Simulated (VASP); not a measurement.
A run of VASP 6.6.1 is set up as follows.

File INCAR:

```
PREC = Accurate
ENCUT = 600
EDIFF = 1E-6
ISMEAR = 0
SIGMA = 0.1
LREAL = False
LASPH = True
NELM = 80
ALGO = Normal
ISIF = 3
LWAVE = False
LCHARG = False
GGA = PE
IBRION = 2
NSW = 90
EDIFFG = -0.04
```

KPOINTS

```
Automatic mesh
0
Gamma
  6 6 2
```

Contents of POSCAR:

```
SiGe3
1.0
    2.8212659300      0.0000000000      0.0000000000
   -1.4106329600      2.4432879700      0.0000000000
    0.0000000000      0.0000000000     10.5973308500
Si Ge
1 3
Direct
    0.0000000000      0.0000000000      0.5000000000
    0.0000000000      0.0000000000      0.7500000000
    0.0000000000      0.0000000000      0.0000000000
    0.0000000000      0.0000000000      0.2500000000
```

Potentials or basis: VASP PAW PBE potentials, release 64 (Si, Ge_d).

Launch:

```sh
$ cat potpaw_PBE.64/Si/POTCAR potpaw_PBE.64/Ge_d/POTCAR > POTCAR
$ mpirun -np 1 vasp_std > vasp.out
```

Task: What does it give for the relaxed volume?

Result: 18.77 Å³/atom.

Task: Predict the space group after relaxing (to 0.1 Å).

Result: P6/mmm (No. 191).

Task: What does it give for the relaxed cell?

Result: a = 2.779 Å, b = 2.779 Å, c = 11.226 Å, α = 90.00°, β = 90.00°, γ = 120.00°.

Final structure:
```xyz
4
Lattice="2.7788 0.0000 0.0000 -1.3894 2.4065 0.0000 0.0000 0.0000 11.2262" Properties=species:S:1:pos:R:3 pbc="T T T"
Si    0.0000    0.0000    5.6131
Ge    0.0000    0.0000    8.2904
Ge    0.0000    0.0000    0.0000
Ge    0.0000    0.0000    2.9358
```

Caveat: the k points lie up to 0.44 Å⁻¹ apart in the final cell; the highest band isn't always empty, so the run may have too few bands.

Run time: the PBE cell relaxation behind this (4 atoms in its input) took 3 min (wall time) on one MPI rank of Intel Xeon Platinum 8259CL (Skylake/Cascade Lake). The host was shared, so the time is rough.

Checking the settings:

The output of the VASP run above holds a warning:

```
Your highest band is occupied at some k-points! Unless you are
performing a calculation for an insulator or semiconductor, without
unoccupied bands, you have included TOO FEW BANDS!! Please increase
the parameter NBANDS in file INCAR to ensure that the highest band
is unoccupied at all k-points. It is always recommended to include
a few unoccupied bands to accelerate the convergence of
molecular-dynamics runs (even for insulators or semiconductors),
since the presence of unoccupied bands improves wavefunction
prediction and helps to suppress 'band-crossings'.
```

With 27 bands the highest one wasn't always empty. A run without an empty band can't tell whether further states should be occupied, and if they should, its results are off.

The run was repeated with this line in the INCAR, and nothing else changed:

```
NBANDS = 38
```

The warning no longer appears.

|  | first run | second run |
| --- | --- | --- |
| energy per atom, σ → 0 (eV) | -4.4405 | -4.4495 |
| relaxed volume per atom (Å³) | 18.77 | 18.77 |
| relaxed length of the first cell vector (Å) | 2.779 | 2.790 |
| relaxed length of the third cell vector (Å) | 11.226 | 11.139 |

With the change the energy per atom falls by 0.0090 eV. As far as this setting goes, the second run's values are the better ones. But the second run ends far from its input cell, whose plane waves it kept, so it should be relaxed again from there. The other settings and the input cell are as before, and weren't tested.

Both runs used VASP 6.6.1, the later one in a build with local bug fixes that don't change this comparison. The second took 185 s on one core of an Intel Xeon 6975P-C, on a shared host.
